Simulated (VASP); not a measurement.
# AgCl (Pm-3m) in VASP: notebook, part 2 of 2

VASP 6.6.1. The steps go on from the part before.

## Step 3: EvGW0 quasiparticle levels, PBEsol

File POSCAR:

```
AgCl
1.0
    3.4339730000      0.0000000000      0.0000000000
    0.0000000000      3.4339730000      0.0000000000
    0.0000000000      0.0000000000      3.4339730000
Ag Cl
1 1
Direct
    0.0000000000      0.0000000000      0.0000000000
    0.5000000000      0.5000000000      0.5000000000
```

File INCAR.step1:

```
PREC = Accurate ; ENCUT = 450
EDIFF = 1E-8 ; ISMEAR = 0
SIGMA = 0.01 ; LREAL = False
LASPH = True ; NELM = 100
ALGO = Fast ; LWAVE = True
LCHARG = False ; GGA = PS
```

File INCAR.step2:

```
PREC = Accurate ; ENCUT = 450
EDIFF = 1E-8 ; ISMEAR = 0
SIGMA = 0.01 ; LREAL = False
LASPH = True ; NELM = 1
ALGO = Exact ; LWAVE = True
LCHARG = False ; GGA = PS
NBANDS = 100 ; LOPTICS = True
ISTART = 1
```

File INCAR.step3:

```
PREC = Accurate ; ENCUT = 450
EDIFF = 1E-8 ; ISMEAR = 0
SIGMA = 0.01 ; LREAL = False
LASPH = True ; ALGO = EVGW0
LWAVE = False ; LCHARG = False
GGA = PS ; NELMGW = 4
NBANDS = 100 ; ENCUTGW = 100
NOMEGA = 64 ; PRECFOCK = Fast
ISTART = 1 ; NBANDSGW = 17
```

File KPOINTS:

```
regular mesh
0
Gamma
  5 5 5
```

Potentials or basis: VASP PAW PBE potentials, release 64 (Ag_GW, Cl_GW).

The run is started by

```console
> cat potpaw_PBE.64/Ag_GW/POTCAR potpaw_PBE.64/Cl_GW/POTCAR > POTCAR
> cp INCAR.step1 INCAR
> mpirun -np 1 vasp_std > vasp.out
> cp INCAR.step2 INCAR
> mpirun -np 1 vasp_std > vasp.out
> cp INCAR.step3 INCAR
> mpirun -np 1 vasp_std > vasp.out
```

OUTCAR:

```text
PREC = Accurate
   ENCUT = 450
   EDIFF = 1E-8
   ISMEAR = 0
   LREAL = False
   LASPH = True
   GGA = PS
   NELMGW = 4
   ENCUTGW = 100
   PRECFOCK = Fast
   ISTART = 1

 ion  position               nearest neighbor table
   1  0.000  0.000  0.000-
   2  0.500  0.500  0.500-

  LATTYP: Found a simple cubic cell.
 ALAT       =     3.4339730000

  Lattice vectors:

 A1 = (   3.4339730000,   0.0000000000,   0.0000000000)
 A2 = (   0.0000000000,   3.4339730000,   0.0000000000)
 A3 = (   0.0000000000,   0.0000000000,   3.4339730000)

Analysis of symmetry for initial positions (statically):
=====================================================================
 Subroutine PRICEL returns:
 Original cell was already a primitive cell.

 Routine SETGRP: Setting up the symmetry group for a
 simple cubic supercell.

 Subroutine GETGRP returns: Found 48 space group operations
[... 124 lines left out ...]
  Fermi-wavevector in a.u.,A,eV,Ry     =   1.249402  2.361027 21.238760  1.561005
  Thomas-Fermi vector in A             =   2.383444
   LORBIT       =      0    0 simple, 1 ext, 2 COOP (PROOUT), +10 PAW based schemes
   GGA     = PS    functional components
   LHFCALC =     T    Hartree Fock is set to
   PRECFOCK=fast      Normal, Fast or Accurate (Low or Medium for compatibility)
   ENCUT4O =  -1.0   cutoff for four orbital integrals eV
   NKREDX  =     1    reduce k-point grid by
   NKREDY  =     1    reduce k-point grid by
   NKREDZ  =     1    reduce k-point grid by
   AEXX    =    1.0000 exact exchange contribution
   HFSCREEN=    0.0000 screening length (either q_TF or 0.3 A-1)
   HFSCREENC=   0.0000 screening length for correlation (either q_TF or 0.3 A-1)
   ENCUTFOCK=  -1.0 apply spherical cutoff to Coloumb kernel
   IVDW    =     0    specifies the selected vdW correction
   LEPSILON=     F    determine dielectric tensor
   LRPA    =     F    only Hartree local field effects (RPA)
   LRPAFORCE           =     F    calculate RPA forces
   ENCUTGW             = 100.0    cutoff for response function in eV
   ENCUTGWSOFT         =  80.0    soft cutoff for Coulomb kernel in GW response function in eV
   ENCUTLF             =  -1.0    cutoff for local field effects
   NELMGW              =     4    number of iterations in solving QP/BSE equation
   NELMHF              =     1    number of iterations in the inner HF iteration
   NKREDLFX            =     1    NKREDLFY  =   1   NKREDLFZ  =   1
 non-spin polarized calculation
 Gauss-broadening in eV      SIGMA  =   0.01
  energy-cutoff  :      450.00
  volume of cell :       40.49
 maximum number of plane-waves:       895
 NGX is ok and might be reduce to    24
  NGX = 14; NGY = 14; NGZ = 14
   NGX = 11   NGY = 11   NGZ = 11
 maximum number of plane-waves:        98
 NGX is ok and might be reduce to    14

 QP shifts <psi_nk| G(iteration)W_0 |psi_nk>: iteration 1
 for sc-GW calculations column KS-energies equals QP-energies in previous step
 and V_xc(KS)=  KS-energies - (<T + V_ion + V_H > + <T+V_H+V_ion>^1  + <V_x>^1)

 k-point   1 :       0.0000    0.0000    0.0000
  band No.  KS-energies  QP-energies   sigma(KS)   V_xc(KS)     V^pw_x(r,r')   Z            occupation Imag(sigma)

      1     -10.8869     -11.1144     -14.9882     -14.6198     -23.8555       0.6174       2.0000       1.2708
      2       0.9190      -0.4267     -15.8812     -13.9439     -20.6106       0.6946       2.0000       0.2204
      3       0.9190      -0.4267     -15.8812     -13.9439     -20.6106       0.6946       2.0000       0.2204
      4       1.8766       0.4457     -16.8994     -14.8746     -21.7489       0.7067       2.0000       0.2061
      5       1.8766       0.4457     -16.8994     -14.8746     -21.7489       0.7067       2.0000       0.2061
      6       1.8766       0.4457     -16.8994     -14.8746     -21.7489       0.7067       2.0000       0.2061
[... 821 lines left out ...]
      3      -1.8007      -1.8238     -14.5684      12.7335     -19.2463       0.6766       2.0000       0.3294
      4      -1.5138      -1.5358     -14.5149      12.9688     -18.9817       0.6813       2.0000       0.3005
      5       0.2060       0.1829     -16.7436      16.9172     -21.3839       0.7106       2.0000       0.1944
      6       0.2060       0.1829     -16.7436      16.9172     -21.3839       0.7106       2.0000       0.1944
[... 9 lines left out ...]
     16      19.8639      19.8655     -10.8961      30.7621      -5.0318       0.7753       0.0000      -0.5821
     17      20.1287      20.1303     -10.7888      30.9197      -4.9483       0.7747       0.0000      -0.6469
```

OUTCAR.step1:

```text
PREC = Accurate
   ENCUT = 450
   EDIFF = 1E-8
   ISMEAR = 0
   LREAL = False
[... 367 lines left out ...]
      0.00000      0.00000      0.00000         0.000000      0.000000      0.000000
      1.71699      1.71699      1.71699         0.000000      0.000000      0.000000
 -----------------------------------------------------------------------------------
    total drift:                                0.000000      0.000000     -0.000000

  FREE ENERGIE OF THE ION-ELECTRON SYSTEM (eV)
  ---------------------------------------------------
  free  energy   TOTEN  =        -5.7603345749 eV

  energy  without entropy=       -5.7603345749  energy(sigma->0) =       -5.76033457
```

OUTCAR.step2:

```text
PREC = Accurate
   ENCUT = 450
   EDIFF = 1E-8
   ISMEAR = 0
   LREAL = False
[... 780 lines left out ...]
     0.00000     7.05977     7.05977     7.05977     0.00000    -0.00000    -0.00000
     1.28224     8.02247     8.02247     8.02247     0.00000    -0.00000    -0.00000
     2.56449    11.46256    11.46256    11.46256     0.00000    -0.00000    -0.00000
     3.84673     8.20743     8.20743     8.20743    -0.00000    -0.00000    -0.00000
     5.12897     5.81748     5.81748     5.81748    -0.00000    -0.00000    -0.00000
     6.41121     5.71749     5.71749     5.71749    -0.00000    -0.00000     0.00000
[... 92 lines left out ...]
   125.65977     0.94991     0.94991     0.94991     0.00000    -0.00000    -0.00000
   126.94201     0.95105     0.95105     0.95105     0.00000    -0.00000    -0.00000
```

Run time: 19 min. Hardware: 1 thread of Intel Xeon Platinum 8375C at 2.90GHz (Ice Lake), shared host; peak memory 0.39 GiB.

What came out:

```yaml
Band_gap_on_the_k_mesh_mean-field_level: 0.51 eV, indirect (least direct gap 1.93 eV)
Quasiparticle_gap: 2.05 eV
Least_direct_quasiparticle_gap: 3.22 eV
```

Mean-field levels at points of the mesh, in eV from the valence-band top:
| k point | band 5 | band 6 | band 7 | band 8 | band 9 | band 10 | band 11 | band 12 | band 13 |
| --- | --- | --- | --- | --- | --- | --- | --- | --- | --- |
| (0.00, 0.00, 0.00) | -1.70 | -1.70 | -1.42 | -1.42 | -1.42 | 0.51 | 9.28 | 9.28 | 13.57 |

Quasiparticle gap after each update of the energies (eV): 1.73, 1.98, 2.03, 2.05

Caveat: screening cutoff and mesh are small and nothing is extrapolated, so the quasiparticle values aren't converged; the PAW data sets were made with another functional, which shifts forces and pressure a little; an odd mesh through Γ misses points on the zone boundary, where band edges often lie.

## Step 4: Density of states, RPBE+U, spin-orbit coupling, no magnetisation

POSCAR is that of step 3.

File INCAR.step1:

```
SYSTEM = AgCl
PREC = Accurate ; ENCUT = 600
EDIFF = 1E-6 ; ISMEAR = -1
SIGMA = 0.1 ; LREAL = .False.
LASPH = .True. ; NELM = 100
ALGO = Fast ; ISIF = 2
LWAVE = .False. ; LCHARG = .True.
LNONCOLLINEAR = .True. ; MAGMOM = 0 0 0 0 0 0
LSORBIT = .True. ; GGA_COMPAT = .False.
LMAXMIX = 4 ; LDAU = .True.
LDAUTYPE = 2 ; LDAUL = 2 -1
LDAUU = 3.5 0 ; LDAUJ = 1 0
LDAUPRINT = 1 ; GGA = RP
NBANDS = 38
```

File KPOINTS.step1:

```
regular mesh
0
Gamma
  6 6 6
  0 0 0
```

File INCAR.step2:

```
SYSTEM = AgCl
PREC = Accurate ; ENCUT = 600
EDIFF = 1E-6 ; ISMEAR = -5
SIGMA = 0.1 ; LREAL = .False.
LASPH = .True. ; NELM = 100
ALGO = Fast ; ISIF = 2
LWAVE = .False. ; LCHARG = .False.
LNONCOLLINEAR = .True. ; MAGMOM = 0 0 0 0 0 0
LORBIT = 11 ; LSORBIT = .True.
GGA_COMPAT = .False. ; LMAXMIX = 4
LDAU = .True. ; LDAUTYPE = 2
LDAUL = 2 -1 ; LDAUU = 3.5 0
LDAUJ = 1 0 ; LDAUPRINT = 1
GGA = RP ; NBANDS = 38
NEDOS = 2001 ; ICHARG = 11
```

File KPOINTS.step2:

```
regular mesh
0
Gamma
  9 9 9
  0 0 0
```

Potentials or basis: VASP PAW PBE potentials, release 64 (Ag_sv_GW, Cl_GW).

The run is started by

```console
> cat potpaw_PBE.64/Ag_sv_GW/POTCAR potpaw_PBE.64/Cl_GW/POTCAR > POTCAR
> cp INCAR.step1 INCAR
> cp KPOINTS.step1 KPOINTS
> mpirun -np 1 vasp_ncl > vasp.out
> cp INCAR.step2 INCAR
> cp KPOINTS.step2 KPOINTS
> mpirun -np 1 vasp_ncl > vasp.out
```

It took 2.9 min on 1 thread of Intel Xeon Platinum 8559C (Emerald Rapids), shared host; peak memory 0.31 GiB.

Results (log left out):

* Valence electrons inside the program's atomic spheres: Ag 16.79; Cl 5.08

Caveat: the PAW data sets were made with another functional, which shifts forces and pressure a little.

## Step 5: Band structure, PBEsol, spin-orbit coupling, no magnetisation

POSCAR is that of step 4.

File INCAR.step1:

```
SYSTEM = AgCl
PREC = Accurate
ENCUT = 500
EDIFF = 1E-6
ISMEAR = -1
SIGMA = 0.05
LREAL = .FALSE.
LASPH = .TRUE.
NELM = 60
ALGO = Normal
ISIF = 2
LWAVE = .FALSE.
LCHARG = .TRUE.
MAGMOM = 0 0 0 0 0 0
LORBIT = 11
LSORBIT = .TRUE.
GGA_COMPAT = .FALSE.
LMAXMIX = 4
GGA = PS
NBANDS = 30
```

File KPOINTS.step1:

```
regular mesh
0
G
  6 6 6
  0 0 0
```

File INCAR.step2:

```
SYSTEM = AgCl
PREC = Accurate
ENCUT = 500
EDIFF = 1E-6
ISMEAR = 0
SIGMA = 0.05
LREAL = .FALSE.
LASPH = .TRUE.
NELM = 60
ALGO = Normal
ISIF = 2
LWAVE = .FALSE.
LCHARG = .FALSE.
MAGMOM = 0 0 0 0 0 0
LORBIT = 11
LSORBIT = .TRUE.
GGA_COMPAT = .FALSE.
LMAXMIX = 4
GGA = PS
NBANDS = 30
ICHARG = 11
```

File KPOINTS.step2:

```
path GXMGRX,MR
15
line-mode
reciprocal
 0.0000000000  0.0000000000  0.0000000000  G
 0.0000000000  0.5000000000  0.0000000000  X

 0.0000000000  0.5000000000  0.0000000000  X
 0.5000000000  0.5000000000  0.0000000000  M

 0.5000000000  0.5000000000  0.0000000000  M
 0.0000000000  0.0000000000  0.0000000000  G

 0.0000000000  0.0000000000  0.0000000000  G
 0.5000000000  0.5000000000  0.5000000000  R

 0.5000000000  0.5000000000  0.5000000000  R
 0.0000000000  0.5000000000  0.0000000000  X

 0.5000000000  0.5000000000  0.0000000000  M
 0.5000000000  0.5000000000  0.5000000000  R
```

Potentials or basis: VASP PAW PBE potentials, release 64 (Ag, Cl).

The run is started by

```console
> cat potpaw_PBE.64/Ag/POTCAR potpaw_PBE.64/Cl/POTCAR > POTCAR
> cp INCAR.step1 INCAR
> cp KPOINTS.step1 KPOINTS
> mpirun -np 1 vasp_ncl > vasp.out
> cp INCAR.step2 INCAR
> cp KPOINTS.step2 KPOINTS
> mpirun -np 1 vasp_ncl > vasp.out
```

OUTCAR:

```text
SYSTEM = AgCl
   PREC = Accurate
   ENCUT = 500
   EDIFF = 1E-6
   ISMEAR = 0
   LREAL = .FALSE.
   LASPH = .TRUE.
   NELM = 60
   ISIF = 2
   LORBIT = 11
   LSORBIT = .TRUE.
   GGA = PS
   ICHARG = 11

 ion  position               nearest neighbor table
   1  0.000  0.000  0.000-   2 2.97   2 2.97   2 2.97   2 2.97   2 2.97   2 2.97   2 2.97   2 2.97

   2  0.500  0.500  0.500-   1 2.97   1 2.97   1 2.97   1 2.97   1 2.97   1 2.97   1 2.97   1 2.97

  LATTYP: Found a simple cubic cell.
 ALAT       =     3.4339730000

  Lattice vectors:

 A1 = (   3.4339730000,   0.0000000000,   0.0000000000)
 A2 = (   0.0000000000,   3.4339730000,   0.0000000000)
 A3 = (   0.0000000000,   0.0000000000,   3.4339730000)

Analysis of symmetry for initial positions (statically):
=====================================================================
 Subroutine PRICEL returns:
 Original cell was already a primitive cell.

 Routine SETGRP: Setting up the symmetry group for a
 simple cubic supercell.

 Subroutine GETGRP returns: Found 48 space group operations
 (whereof 48 operations were pure point group operations)
 out of a pool of 48 trial point group operations.

The static configuration has the point symmetry O_h .

Analysis of symmetry for dynamics (positions and initial velocities):
=====================================================================
 Subroutine PRICEL returns:
 Original cell was already a primitive cell.

 Routine SETGRP: Setting up the symmetry group for a
 simple cubic supercell.

 Subroutine GETGRP returns: Found 48 space group operations
 (whereof 48 operations were pure point group operations)
 out of a pool of 48 trial point group operations.

The dynamic configuration has the point symmetry O_h .

Analysis of structural, dynamic, and magnetic symmetry:
=====================================================================
 Subroutine PRICEL returns:
 Original cell was already a primitive cell.

 Routine SETGRP: Setting up the symmetry group for a
 simple cubic supercell.

 Subroutine GETGRP returns: Found 48 space group operations
 (whereof 48 operations were pure point group operations)
 out of a pool of 48 trial point group operations.

The overall configuration has the point symmetry O_h .

 Subroutine INISYM returns: Found 48 space group operations
 (whereof 48 operations are pure point group operations),
 and found     1 'primitive' translations

----------------------------------------------------------------------------------------

                                     Primitive cell

  volume of cell :      40.4940

  direct lattice vectors                    reciprocal lattice vectors
[... 116 lines left out ...]
 Free energy of the ion-electron system (eV)
  ---------------------------------------------------
  ext. energy  EPLUGINS =         0.00000000
  ---------------------------------------------------
  free energy    TOTEN  =        -4.92949389 eV

  energy without entropy =       -4.92949382  energy(sigma->0) =       -4.92949386

 E-fermi :   4.0406     XC(G=0): -10.6177

 val. band max:        3.8808843734   @ k =   0.0000   0.5000   0.0000
 cond. band min:       4.1999187996   @ k =   0.0000   0.0000   0.0000
 fundamental gap:      0.3190344262
 Fermi energy:         4.0406204656

 k-point     1 :       0.0000    0.0000    0.0000
  band No.  band energies     occupation
      1     -10.7804      1.00000
      2     -10.7804      1.00000
      3       0.9545      1.00000
      4       0.9545      1.00000
      5       0.9545      1.00000
      6       0.9545      1.00000
[... 781 lines left out ...]
     29      18.0900      0.00000
     30      18.0900      0.00000

 [... further k-points ...]

------------------------ aborting loop because EDIFF is reached ----------------------------------------

  FORCE on cell =-STRESS in cart. coord.  units (eV):
  Direction    XX          YY          ZZ          XY          YZ          ZX
  --------------------------------------------------------------------------------------
  -------------------------------------------------------------------------------------
  Total        2.3645213      2.3645213      2.3645213      0.0000000      0.0000000      0.0000000
  in kB       93.5541772     93.5541772     93.5541772      0.0000000      0.0000000      0.0000000
  external PRESSURE =      93.5541772 kB  Pullay stress =       0.0000000 kB

 VOLUME and BASIS-vectors are now :
 -----------------------------------------------------------------------------
  energy-cutoff  :      500.00
  volume of cell :       40.49
      direct lattice vectors                 reciprocal lattice vectors
     3.433973000  0.000000000  0.000000000     0.291207881  0.000000000  0.000000000
     0.000000000  3.433973000  0.000000000     0.000000000  0.291207881  0.000000000
     0.000000000  0.000000000  3.433973000     0.000000000  0.000000000  0.291207881

 POSITION                                       TOTAL-FORCE (eV/Angst)
 -----------------------------------------------------------------------------------
      0.00000      0.00000      0.00000         0.000000      0.000000      0.000000
      1.71699      1.71699      1.71699         0.000000      0.000000      0.000000
 -----------------------------------------------------------------------------------
    total drift:                               -0.000000      0.000000      0.000000

  FREE ENERGIE OF THE ION-ELECTRON SYSTEM (eV)
  ---------------------------------------------------
  free  energy   TOTEN  =        -4.9294938932 eV

  energy  without entropy=       -4.9294938195  energy(sigma->0) =       -4.92949386

 Spin-Orbit-Coupling matrix elements

 Ion:    1  E_soc:     -0.0368945
 l=   1
     0.0000000    -0.0005918    -0.0005918
    -0.0005918     0.0000000    -0.0005918
    -0.0005918    -0.0005918     0.0000000
 l=   2
     0.0000000    -0.0010152     0.0000000    -0.0010152    -0.0045421
    -0.0010152     0.0000000    -0.0034066    -0.0010152    -0.0011355
     0.0000000    -0.0034066     0.0000000    -0.0034066     0.0000000
    -0.0010152    -0.0010152    -0.0034066     0.0000000    -0.0011355
    -0.0045421    -0.0011355     0.0000000    -0.0011355     0.0000000
 l=   3
     0.0000000     0.0000000     0.0000000     0.0000000     0.0000000     0.0000000     0.0000000
     0.0000000     0.0000000     0.0000000     0.0000000     0.0000000     0.0000000     0.0000000
     0.0000000     0.0000000     0.0000000     0.0000000     0.0000000     0.0000000     0.0000000
     0.0000000     0.0000000     0.0000000     0.0000000     0.0000000     0.0000000     0.0000000
     0.0000000     0.0000000     0.0000000     0.0000000     0.0000000     0.0000000     0.0000000
     0.0000000     0.0000000     0.0000000     0.0000000     0.0000000     0.0000000     0.0000000
     0.0000000     0.0000000     0.0000000     0.0000000     0.0000000     0.0000000     0.0000000

 Ion:    2  E_soc:     -0.0035844
 l=   1
     0.0000000    -0.0005974    -0.0005974
    -0.0005974     0.0000000    -0.0005974
    -0.0005974    -0.0005974     0.0000000
 l=   2
     0.0000000     0.0000000     0.0000000     0.0000000     0.0000000
     0.0000000     0.0000000     0.0000000     0.0000000     0.0000000
     0.0000000     0.0000000     0.0000000     0.0000000     0.0000000
     0.0000000     0.0000000     0.0000000     0.0000000     0.0000000
     0.0000000     0.0000000     0.0000000     0.0000000     0.0000000
 l=   3
     0.0000000     0.0000000     0.0000000     0.0000000     0.0000000     0.0000000     0.0000000
     0.0000000     0.0000000     0.0000000     0.0000000     0.0000000     0.0000000     0.0000000
     0.0000000     0.0000000     0.0000000     0.0000000     0.0000000     0.0000000     0.0000000
     0.0000000     0.0000000     0.0000000     0.0000000     0.0000000     0.0000000     0.0000000
     0.0000000     0.0000000     0.0000000     0.0000000     0.0000000     0.0000000     0.0000000
     0.0000000     0.0000000     0.0000000     0.0000000     0.0000000     0.0000000     0.0000000
     0.0000000     0.0000000     0.0000000     0.0000000     0.0000000     0.0000000     0.0000000

 total charge

# of ion       s       p       d       tot
------------------------------------------
    1        0.136   0.103   9.360   9.599
    2        1.586   3.541   0.000   5.127
--------------------------------------------------
tot          1.722   3.644   9.360  14.726

 magnetization (x)

# of ion       s       p       d       tot
------------------------------------------
    1       -0.000   0.000   0.000  -0.000
    2        0.000   0.000   0.000   0.000
--------------------------------------------------
tot         -0.000   0.000   0.000  -0.000

 magnetization (y)

# of ion       s       p       d       tot
------------------------------------------
    1       -0.000  -0.000  -0.000  -0.000
    2       -0.000   0.000   0.000  -0.000
--------------------------------------------------
tot         -0.000  -0.000  -0.000  -0.000

 magnetization (z)

# of ion       s       p       d       tot
------------------------------------------
    1       -0.000  -0.000   0.000  -0.000
    2        0.000   0.000   0.000   0.000
--------------------------------------------------
tot         -0.000  -0.000   0.000  -0.000
```

It took 3.4 min on 1 thread of AMD EPYC 7R43 (Zen 3), shared host; peak memory 0.3 GiB.

Caveat: the log is that of the step along the path at fixed density, whose energy, stress, charges and moments have no meaning; the PAW data sets were made with another functional, which shifts forces and pressure a little.

Checking the settings:

The output of one of the VASP runs behind these results (AgCl, GW on PBEsol, 5×5×5 mesh) holds a warning:

```
Automatic setting of frequency mesh for GW failed. Frequency mesh
properly not suitable for determining QP energies. Consider
increasing number of kpoints.
```

The frequency grid, with NOMEGA = 64 and OMEGAMAX left to VASP, is too coarse for a Kohn–Sham gap of 0.51 eV. The warning speaks of k-points, but it appears when OMEGAMAX/NOMEGA is more than about half the Kohn–Sham gap, and a denser frequency grid ends it on the same k mesh.

So the calculation was run again with these lines in the INCAR, and nothing else changed:

```
NOMEGA = 128
OMEGAMAX = 30
```

The warning no longer appears. A third run, with NOMEGA = 224, tests whether that is enough.

|  | first run | second run | third run |
| --- | --- | --- | --- |
| quasiparticle gap (eV) | 2.05 | 2.05 | 2.03 |
| least direct quasiparticle gap (eV) | 3.22 | 3.23 | 3.22 |

Here the coarse grid did little harm: the three values of the gap lie within 0.02 eV, and those of the direct gap within 0.01 eV. That could only be known by checking. The k mesh, the bands and the response cutoff are unchanged, so this says nothing about their convergence.

All runs used VASP 6.6.1, the later ones in a build with local bug fixes that don't change this comparison. The second took 9.7 min on one core of an Intel Xeon 6975P-C, on a shared host.
